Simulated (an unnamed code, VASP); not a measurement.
**Cross-check of SrAlGeH between VASP and the unnamed code**

Aim: how closely do two programs agree when they are given the same cell, functional and k mesh? The cell is taken from a series of runs on this material, whose earlier steps may have relaxed, scaled, displaced or heated it; both programs get it as it stands.

Method: plane waves, with VASP 6.6.1 beside it; LDA, in the unnamed code.

## Step 1: The starting structure

It takes space group P3m1 (No. 156, trigonal). The conventional cell has a = 4.266 Å, b = 4.266 Å, c = 4.967 Å, α = 90.00°, β = 90.00°, γ = 120.00°. Sr has 3 H at 2.51 Å nearest. Nearest to Al lie 1 H at 1.75 Å and 3 Ge at 2.52 Å. Ge has 3 Al at 2.52 Å nearest. Nearest to H lie 1 Al at 1.75 Å and 3 Sr at 2.51 Å. Farther neighbours are not listed.

Structure file:

```xyz
4
Lattice="4.2658 0.0000 0.0000 -2.1329 3.6943 0.0000 0.0000 0.0000 4.9673" Properties=species:S:1:pos:R:3 pbc="T T T"
Sr    0.0000    2.4629    0.0229
Al    0.0000    0.0000    2.2753
Ge    2.1329    1.2314    2.7881
H     0.0000    0.0000    0.5228
```

## Step 2: VASP: dielectric response, LDA

The response to a field tests empty states and converges slowly with the mesh.

Lines of VASP's logs that name or quote its potential files are left out.

The input, INCAR:

```
SYSTEM = SrAlGeH
PREC = Accurate
ENCUT = 410
EDIFF = 1E-08
NELM = 120
ISMEAR = 0
SIGMA = 0.01
LREAL = .FALSE.
ALGO = Normal
GGA = CA
NBANDS = 20
LORBIT = 11
LWAVE = .FALSE.
LCHARG = .FALSE.
ISIF = 2
LEPSILON = .TRUE.
LASPH = .TRUE.
GGA_COMPAT = .FALSE.
KPAR = 2
```

The input, POSCAR:

```
SrAlGeH
1.0
    4.2657904268      0.0000000000      0.0000000000
   -2.1328952134      3.6942828768      0.0000000000
    0.0000000000      0.0000000000      4.9672680000
Sr Al Ge H
1 1 1 1
Direct
    0.3333333333      0.6666666667      0.0046010000
    0.0000000000      0.0000000000      0.4580490000
    0.6666666667      0.3333333333      0.5612960000
    0.0000000000      0.0000000000      0.1052520000
```

The input, KPOINTS:

```
Automatic mesh
0
Gamma
6 6 4
0 0 0
```

Potentials, in the order of the species: Sr_sv, Al, Ge_d and H (LDA family, release 64).

Started as:

```sh
mpirun -np 2 vasp_std
```

Numbers of over 12 decimals in the logs are rounded to 6 here.

What it wrote:

```text
[banner, memory and clock lines left out]
running    2 mpi-ranks, on    1 nodes
 distrk:  each k-point on    1 cores,    2 groups
 distr:  one band on    1 cores,    1 groups

 POSCAR found type information on POSCAR SrAlGeH
 POSCAR found :  4 types and       4 ions
 LDA part: xc-table for (Slater(with rela. corr.)+CA(PZ))
 , standard interpolation
 POSCAR, INCAR and KPOINTS ok, starting setup
 FFT: planning ... GRIDC
 FFT: planning ... GRID_SOFT
 FFT: planning ... GRID
 WAVECAR not read
 entering main loop
       N       E                     dE             d eps       ncg     rms          rms(c)
DAV:   1     0.179775305848E+03    0.17978E+03   -0.12023E+04  1092   0.198E+03
DAV:   2     0.582120110109E+01   -0.17395E+03   -0.16804E+03   984   0.523E+02
DAV:   3    -0.158115619603E+02   -0.21633E+02   -0.21467E+02  1196   0.115E+02
DAV:   4    -0.176088285820E+02   -0.17973E+01   -0.17940E+01  1708   0.272E+01
DAV:   5    -0.176308326882E+02   -0.22004E-01   -0.21989E-01  1200   0.284E+00    0.154E+01
DAV:   6    -0.171624494922E+02    0.46838E+00   -0.49135E-01  1432   0.284E+00    0.957E+00
DAV:   7    -0.170279031861E+02    0.13455E+00   -0.79530E-01  1232   0.464E+00    0.129E+00
DAV:   8    -0.170210972302E+02    0.68060E-02   -0.11224E-01  1272   0.152E+00    0.399E-01
DAV:   9    -0.170216132506E+02   -0.51602E-03   -0.81296E-03  1272   0.621E-01    0.178E-01
DAV:  10    -0.170216313150E+02   -0.18064E-04   -0.44220E-04  1448   0.114E-01    0.375E-02
DAV:  11    -0.170216275608E+02    0.37542E-05   -0.22180E-05  1548   0.282E-02    0.692E-03
DAV:  12    -0.170216271700E+02    0.39085E-06   -0.18852E-06  1428   0.934E-03    0.289E-03
DAV:  13    -0.170216272045E+02   -0.34560E-07   -0.29388E-07  1600   0.293E-03    0.775E-04
DAV:  14    -0.170216272096E+02   -0.50854E-08   -0.27405E-08  1036   0.839E-04
   1 F= -.17021627E+02 E0= -.17021627E+02  d E =-.555675E-81
 Linear response reoptimize wavefunctions to high precision
DAV:   1    -0.170216272105E+02   -0.90131E-09   -0.53652E-09  1352   0.442E-04
DAV:   2    -0.170216272104E+02    0.96406E-10   -0.18274E-10   664   0.810E-05
 Linear response G [H, r] |phi>, progress :
  Direction:   1
       N       E                     dE             d eps       ncg     rms
RMM:   1    -0.501313636537E+02   -0.50131E+02    0.29774E+03  1072   0.812E+02
RMM:   2    -0.761116168779E+02   -0.25980E+02   -0.42731E+01  2003   0.361E+01
RMM:   3    -0.762295700653E+02   -0.11795E+00   -0.88616E+00  2230   0.911E+00
RMM:   4    -0.762017768273E+02    0.27793E-01   -0.25893E+00  2393   0.327E+00
RMM:   5    -0.761080237501E+02    0.93753E-01   -0.58638E-01  2523   0.165E+00
RMM:   6    -0.761228388351E+02   -0.14815E-01   -0.41203E-01  2698   0.962E-01
RMM:   7    -0.760925615292E+02    0.30277E-01    0.19116E-02  2728   0.584E-01
RMM:   8    -0.761104867084E+02   -0.17925E-01   -0.10316E-01  2739   0.365E-01
RMM:   9    -0.760968775115E+02    0.13609E-01    0.64519E-02  2725   0.239E-01
RMM:  10    -0.761053329518E+02   -0.84554E-02    0.21568E-03  2696   0.163E-01
RMM:  11    -0.761020885433E+02    0.32444E-02    0.36029E-02  2664   0.113E-01
RMM:  12    -0.761043545373E+02   -0.22660E-02    0.15073E-02  2649   0.788E-02
RMM:  13    -0.761038295523E+02    0.52499E-03    0.13649E-02  2643   0.569E-02
RMM:  14    -0.761043075476E+02   -0.47800E-03    0.10539E-02  2641   0.410E-02
[...]
RMM:  20    -0.761047833828E+02   -0.19126E-04    0.12778E-03  2519   0.107E-02
RMM:  21    -0.761048184431E+02   -0.35060E-04    0.10038E-03  2501   0.950E-03
RMM:  22    -0.761048567178E+02   -0.38275E-04    0.24025E-04  2490   0.863E-03
RMM:  23    -0.761048942663E+02   -0.37549E-04   -0.22404E-05  2481   0.807E-03
RMM:  24    -0.761049026176E+02   -0.83512E-05   -0.18990E-04  2461   0.765E-03
RMM:  25    -0.761049254832E+02   -0.22866E-04   -0.39077E-04  2470   0.736E-03
RMM:  26    -0.761049238249E+02    0.16582E-05   -0.41448E-04  2456   0.716E-03
RMM:  27    -0.761049329526E+02   -0.91277E-05   -0.43720E-04  2450   0.700E-03
 Linear response G [H, r] |phi>, progress :
  Direction:   2
       N       E                     dE             d eps       ncg     rms
RMM:   1    -0.499834753508E+02   -0.49983E+02    0.30039E+03  1074   0.814E+02
RMM:   2    -0.799593370816E+02   -0.29976E+02   -0.45278E+01  1988   0.369E+01
RMM:   3    -0.800626032858E+02   -0.10327E+00   -0.91897E+00  2240   0.944E+00
RMM:   4    -0.800445333300E+02    0.18070E-01   -0.26087E+00  2408   0.344E+00
RMM:   5    -0.799573063346E+02    0.87227E-01   -0.58744E-01  2549   0.174E+00
[...]
RMM:  33    -0.263890928918E+01   -0.20857E-07    0.63614E-06  1491   0.746E-04
RMM:  34    -0.263890926331E+01    0.25873E-07    0.50454E-07  1482   0.709E-04
RMM:  35    -0.263890924792E+01    0.15383E-07    0.60101E-06  1470   0.683E-04
RMM:  36    -0.263890923508E+01    0.12842E-07    0.14625E-07  1470   0.652E-04
RMM:  37    -0.263890921622E+01    0.18864E-07    0.46771E-06  1461   0.633E-04
RMM:  38    -0.263890921279E+01    0.34274E-08    0.75414E-07  1463   0.607E-04
RMM:  39    -0.263890922584E+01   -0.13052E-07    0.32351E-06  1448   0.592E-04
RMM:  40    -0.263890920969E+01    0.16155E-07    0.17312E-06  1443   0.579E-04
 change of polarisation eV/A/(eV/A) component  3 :    -0.168     0.452     5.278
[...]
RMM:   5    -0.397936280466E+01   -0.37509E-01   -0.12598E-02  7090   0.693E-01    0.112E-01
RMM:   6    -0.398155934109E+01   -0.21965E-02   -0.43411E-03  7552   0.302E-01    0.882E-02
RMM:   7    -0.398301991346E+01   -0.14606E-02   -0.14389E-04  7622   0.150E-01    0.595E-02
RMM:   8    -0.398404278768E+01   -0.10229E-02   -0.10075E-03  7588   0.112E-01    0.106E-02
RMM:   9    -0.398414088251E+01   -0.98095E-04   -0.99191E-04  7732   0.767E-02    0.819E-03
RMM:  10    -0.398436295669E+01   -0.22207E-03   -0.13558E-03  8195   0.592E-02    0.787E-03
RMM:  11    -0.398436818962E+01   -0.52329E-05   -0.92756E-04  8550   0.443E-02    0.766E-03
RMM:  12    -0.398443071985E+01   -0.62530E-04   -0.82837E-04  8504   0.366E-02    0.502E-03
RMM:  13    -0.398443051360E+01    0.20625E-06   -0.54847E-04  8451   0.284E-02    0.112E-03
RMM:  14    -0.398445318564E+01   -0.22672E-04   -0.48089E-04  8467   0.232E-02    0.267E-03
RMM:  15    -0.398445998249E+01   -0.67968E-05   -0.34387E-04  8383   0.187E-02    0.101E-03
RMM:  16    -0.398447924628E+01   -0.19264E-04   -0.27986E-04  8459   0.156E-02    0.262E-03
RMM:  17    -0.398447278885E+01    0.64574E-05   -0.23190E-04  8102   0.128E-02    0.318E-03
RMM:  18    -0.398447623619E+01   -0.34473E-05   -0.17504E-04  8398   0.107E-02    0.413E-03
RMM:  19    -0.398447769176E+01   -0.14556E-05   -0.13968E-04  8131   0.862E-03    0.498E-03
RMM:  20    -0.398448168332E+01   -0.39916E-05   -0.12294E-04  7704   0.733E-03    0.515E-03
RMM:  21    -0.398448488416E+01   -0.32008E-05   -0.99486E-05  8013   0.618E-03    0.468E-03
 change of polarisation eV/A/(eV/A) component  1 :     7.516    -0.001    -0.000
 dielectric tensor                  component  1 :    18.373    -0.001    -0.000
 Linear response to external field, progress :
  Direction:   2
       N       E                     dE             d eps       ncg     rms          rms(c)
RMM:   1    -0.445075441094E+00   -0.44508E+00    0.15660E+01  2225   0.257E+01
RMM:   2    -0.396252428007E+01   -0.35174E+01   -0.47021E-01  4382   0.213E+00    0.322E+00
RMM:   3    -0.384530288213E+01    0.11722E+00   -0.14260E-01  3866   0.200E+00    0.173E+00
RMM:   4    -0.394165909662E+01   -0.96356E-01   -0.13218E-01  3948   0.191E+00    0.288E-01
RMM:   5    -0.397945751037E+01   -0.37798E-01   -0.14178E-02  4383   0.696E-01    0.124E-01
RMM:   6    -0.398149594759E+01   -0.20384E-02   -0.41343E-03  4689   0.304E-01    0.916E-02
RMM:   7    -0.398295344869E+01   -0.14575E-02   -0.16068E-04  4717   0.148E-01    0.714E-02
RMM:   8    -0.398420907795E+01   -0.12556E-02   -0.10254E-03  4685   0.104E-01    0.188E-02
RMM:   9    -0.398424087215E+01   -0.31794E-04   -0.28855E-04  4880   0.690E-02    0.634E-03
RMM:  10    -0.398432466970E+01   -0.83798E-04   -0.58174E-04  5223   0.522E-02    0.649E-03
RMM:  11    -0.398437307950E+01   -0.48410E-04   -0.16935E-04  5276   0.393E-02    0.565E-03
RMM:  12    -0.398439856069E+01   -0.25481E-04   -0.23780E-04  5254   0.319E-02    0.341E-03
RMM:  13    -0.398439621260E+01    0.23481E-05   -0.13676E-04  5344   0.245E-02    0.289E-03
RMM:  14    -0.398440900394E+01   -0.12791E-04   -0.18961E-04  5282   0.200E-02    0.404E-03
[...]
RMM:  31    -0.398446015991E+01    0.16359E-06   -0.25342E-06  3720   0.144E-03    0.562E-04
RMM:  32    -0.398446016390E+01   -0.39913E-08   -0.24738E-06  3475   0.129E-03    0.529E-04
RMM:  33    -0.398446129996E+01   -0.11361E-05   -0.17001E-06  4324   0.121E-03    0.408E-04
RMM:  34    -0.398446111911E+01    0.18085E-06    0.14274E-06  4236   0.110E-03    0.609E-04
RMM:  35    -0.398446165453E+01   -0.53542E-06    0.35809E-06  4110   0.100E-03    0.886E-04
RMM:  36    -0.398446170225E+01   -0.47721E-07    0.69209E-06  3472   0.899E-04    0.933E-04
RMM:  37    -0.398446174007E+01   -0.37822E-07    0.41984E-06  3320   0.832E-04    0.963E-04
RMM:  38    -0.398446197779E+01   -0.23772E-06    0.49657E-06  3546   0.782E-04    0.104E-03
 change of polarisation eV/A/(eV/A) component  2 :    -1.844     7.516     0.001
 dielectric tensor                  component  2 :    -4.264    18.373     0.002
 Linear response to external field, progress :
  Direction:   3
       N       E                     dE             d eps       ncg     rms          rms(c)
RMM:   1    -0.395598054978E+00   -0.39560E+00    0.10980E+01  1168   0.246E+01
RMM:   2    -0.262055816632E+01   -0.22250E+01   -0.38632E-01  2195   0.203E+00    0.350E+00
RMM:   3    -0.245029520860E+01    0.17026E+00   -0.24158E-01  1964   0.239E+00    0.169E+00
RMM:   4    -0.249383814270E+01   -0.43543E-01   -0.15464E-01  2003   0.179E+00    0.449E-01
RMM:   5    -0.253958766786E+01   -0.45750E-01   -0.16040E-02  2098   0.897E-01    0.144E-01
RMM:   6    -0.254604165723E+01   -0.64540E-02   -0.75874E-03  2189   0.454E-01    0.965E-02
RMM:   7    -0.255110927196E+01   -0.50676E-02   -0.27911E-03  2323   0.248E-01    0.530E-02
RMM:   8    -0.255142846704E+01   -0.31920E-03   -0.16892E-03  2175   0.160E-01    0.140E-02
RMM:   9    -0.255182998904E+01   -0.40152E-03   -0.10777E-03  2250   0.936E-02    0.118E-02
RMM:  10    -0.255198144604E+01   -0.15146E-03   -0.64807E-04  2377   0.588E-02    0.104E-02
RMM:  11    -0.255199363191E+01   -0.12186E-04   -0.60423E-04  2599   0.407E-02    0.116E-02
RMM:  12    -0.255203273855E+01   -0.39107E-04   -0.30874E-04  2613   0.308E-02    0.142E-02
RMM:  13    -0.255192225695E+01    0.11048E-03   -0.25102E-04  2479   0.240E-02    0.277E-02
RMM:  14    -0.255197802751E+01   -0.55771E-04   -0.84853E-05  2408   0.191E-02    0.218E-02
[...]
RMM:  22    -0.255215313797E+01   -0.16148E-04    0.49782E-06  2272   0.472E-03    0.451E-03
RMM:  23    -0.255215204873E+01    0.10892E-05   -0.71579E-06  2240   0.372E-03    0.416E-03
RMM:  24    -0.255215197665E+01    0.72084E-07    0.58144E-06  2123   0.329E-03    0.441E-03
RMM:  25    -0.255214042608E+01    0.11551E-04    0.19409E-06  2393   0.328E-03    0.248E-03
RMM:  26    -0.255213827799E+01    0.21481E-05   -0.47293E-06  2223   0.267E-03    0.198E-03
RMM:  27    -0.255213602772E+01    0.22503E-05    0.63379E-06  2242   0.232E-03    0.186E-03
RMM:  28    -0.255213663989E+01   -0.61216E-06    0.27620E-06  2113   0.202E-03    0.181E-03
RMM:  29    -0.255213688139E+01   -0.24151E-06    0.59347E-06  2036   0.179E-03    0.180E-03
 change of polarisation eV/A/(eV/A) component  3 :    -0.158     0.450     4.790
 dielectric tensor                  component  3 :    -0.365     1.040    12.073
 Born effective charges drift removed
```

OUTCAR, selected parts (step 2):

```text
ion  position               nearest neighbor table
   1  0.333  0.667  0.005-   4 2.51   4 2.51   4 2.51   3 3.30   3 3.30   3 3.30   2 3.34   2 3.34
                             2 3.34   2 3.67   2 3.67   2 3.67   3 3.70   3 3.70   3 3.70
   2  0.000  0.000  0.458-   4 1.75   3 2.52   3 2.52   3 2.52   1 3.34   1 3.34   1 3.34   1 3.67
                             1 3.67   1 3.67
   3  0.667  0.333  0.561-   2 2.52   2 2.52   2 2.52   1 3.30   1 3.30   1 3.30   1 3.70   1 3.70
                             1 3.70
   4  0.000  0.000  0.105-   2 1.75   1 2.51   1 2.51   1 2.51

  LATTYP: Found a hexagonal cell.
 ALAT       =     4.2657904268
 C/A-ratio  =     1.1644425776

 Subroutine GETGRP returns: Found  6 space group operations
 (whereof  6 operations were pure point group operations)

The static configuration has the point symmetry C_3v.

 Found     24 irreducible k-points:

   k-points           NKPTS =     24   k-points in BZ     NKDIM =     24   number of bands    NBANDS=     20

   dimension x,y,z NGX =    28 NGY =   28 NGZ =   36
   dimension x,y,z NGXF=    56 NGYF=   56 NGZF=   72

   ENCUT  =  410.0 eV  30.13 Ry    5.49 a.u.   7.04  7.04  8.20*2*pi/ulx,y,z

   NELECT =      28.0000    total number of electrons

 k-points in reciprocal lattice and weights: Automatic mesh
   0.00000000  0.00000000  0.00000000       0.007
   0.16666667  0.00000000  0.00000000       0.042
   0.33333333  0.00000000  0.00000000       0.042
   0.50000000 -0.00000000  0.00000000       0.021
   0.16666667  0.16666667  0.00000000       0.042
   0.33333333  0.16666667  0.00000000       0.083
   0.33333333  0.33333333  0.00000000       0.014
   0.00000000  0.00000000  0.25000000       0.014
   0.16666667  0.00000000  0.25000000       0.042
[...]
0.33333333  0.16666667  0.50000000       0.083
   0.33333333  0.33333333  0.50000000       0.014

 average (electrostatic) potential at core
       1 -37.0350       2 -74.5963       3 -75.1292       4 -32.1571

  Total       -1.9423616     -1.9423616     -1.6881527     -0.0000000      0.0000000      0.0000000
  in kB      -39.7551505    -39.7551505    -34.5521484     -0.0000000      0.0000000      0.0000000
  external PRESSURE =     -38.0208165 kB  Pullay stress =       0.0000000 kB

  energy-cutoff  :      410.00
  volume of cell :       78.28
      direct lattice vectors                 reciprocal lattice vectors
     4.265790427  0.000000000  0.000000000     0.234423143  0.135344265  0.000000000
    -2.132895213  3.694282877  0.000000000     0.000000000  0.270688530  0.000000000
     0.000000000  0.000000000  4.967268000     0.000000000  0.000000000  0.201317908

 POSITION                                       TOTAL-FORCE (eV/Angst)
 -----------------------------------------------------------------------------------
     -0.00000      2.46286      0.02285        -0.000000     -0.000000     -0.064485
      0.00000      0.00000      2.27525         0.000000     -0.000000      0.076943
      2.13290      1.23143      2.78811        -0.000000      0.000000      0.001447
      0.00000      0.00000      0.52281        -0.000000     -0.000000     -0.013906
 -----------------------------------------------------------------------------------
    total drift:                                0.000002     -0.000002     -0.001165

 MACROSCOPIC STATIC DIELECTRIC TENSOR (including local field effects in DFT)
 ------------------------------------------------------
          18.373471     0.000000     0.000000
           0.000000    18.373471     0.000000
           0.000000     0.000000    12.072873
 ------------------------------------------------------

 PIEZOELECTRIC TENSOR (including local field effects)  for field in x, y, z        (C/m^2)
          XX          YY          ZZ          XY          YZ          ZX
  --------------------------------------------------------------------------------
  x     0.00000     0.00000     0.00000    -0.25939     0.00000     0.02398
  y    -0.25939     0.25939     0.00000     0.00000     0.02398     0.00000
  z    -0.20072    -0.20072     0.20893     0.00000     0.00000     0.00000

 BORN EFFECTIVE CHARGES (including local field effects) (in |e|, cummulative output)
 ---------------------------------------------------------------------------------
 ion    1
    1     2.15720     0.00000     0.00000
    2     0.00000     2.15720     0.00000
    3     0.00000     0.00000     2.45256
 ion    2
    1     2.21400     0.00000     0.00000
    2     0.00000     2.21400     0.00000
    3     0.00000     0.00000     1.16340
 ion    3
    1    -3.12985     0.00000     0.00000
    2     0.00000    -3.12985     0.00000
    3     0.00000     0.00000    -1.92842
 ion    4
    1    -1.24136     0.00000     0.00000
    2     0.00000    -1.24136     0.00000
    3     0.00000     0.00000    -1.68754
```

## A fault in the set-up: too coarse a k mesh for the dielectric tensor

The dielectric tensor of VASP's dielectric run in step 2 comes from a 6×6×4 mesh. It converges far more slowly with the k mesh than the energy does, because the transitions with the least energy weigh most and often lie in a small part of the zone. VASP doesn't warn of that, so only denser meshes can show it.

The rerun has a denser mesh. Changes to INCAR:

```diff
-KPAR = 2
+KPAR = 8
```

KPOINTS:

```
Automatic mesh
0
Gamma
18 18 12
0 0 0
```

KPAR shares the k points among the ranks. The runs of the test:

| run | k mesh | ε∞ xx | Born charge xx of the first Sr (e) | Born charge xx of the first Ge (e) | Born charge xx of the first H (e) |
| --- | --- | --- | --- | --- | --- |
| first run | 6×6×4 | 18.373 | 2.157 | -3.130 | -1.241 |
| the same again | 6×6×4 | 18.374 | 2.157 | -3.129 | -1.241 |
| test | 9×9×6 | 15.945 | 2.052 | -2.907 | -1.372 |
| test | 12×12×8 | 15.466 | 2.038 | -2.871 | -1.398 |
| rerun | 18×18×12 | 15.345 | 2.036 | -2.865 | -1.403 |

The last step of the series changes these results by at most 0.121 in ε∞ and 0.007 e, which is about how well the rerun is converged in this setting. The first run was on 2 MPI ranks of Intel Xeon Platinum 8488C (Sapphire Rapids), shared host. The new runs used another build of VASP 6.6.1, on 8 MPI ranks of AMD EPYC (Zen 4) in a virtual machine, shared host.

ε∞ xx goes from 18.373 to 15.345 (-16.5 %), the Born charge xx of the first Sr goes from 2.157 to 2.036 e (-5.6 %) and the Born charge xx of the first Ge goes from -3.130 to -2.865 e (-8.5 %). These values supersede the first ones. Other numbers and conclusions above still rest on the first settings, and may be off too.

[end of part 1 of 2]

[Lines on the potential files, build, host, timing and source positions are cut from VASP's logs without a mark.]

[Logs are printed without paths, hosts, clocks, repeated set-up lines and the standing remarks that a program may print on its own settings, such as how far it seeks lower states.]

[Hosts, paths, dates, database ids (printed as entryN), source tags and the programs' standing remarks are cut or masked in the printed files.]

[VASP runs that did not converge can be left out without a line of their own.]
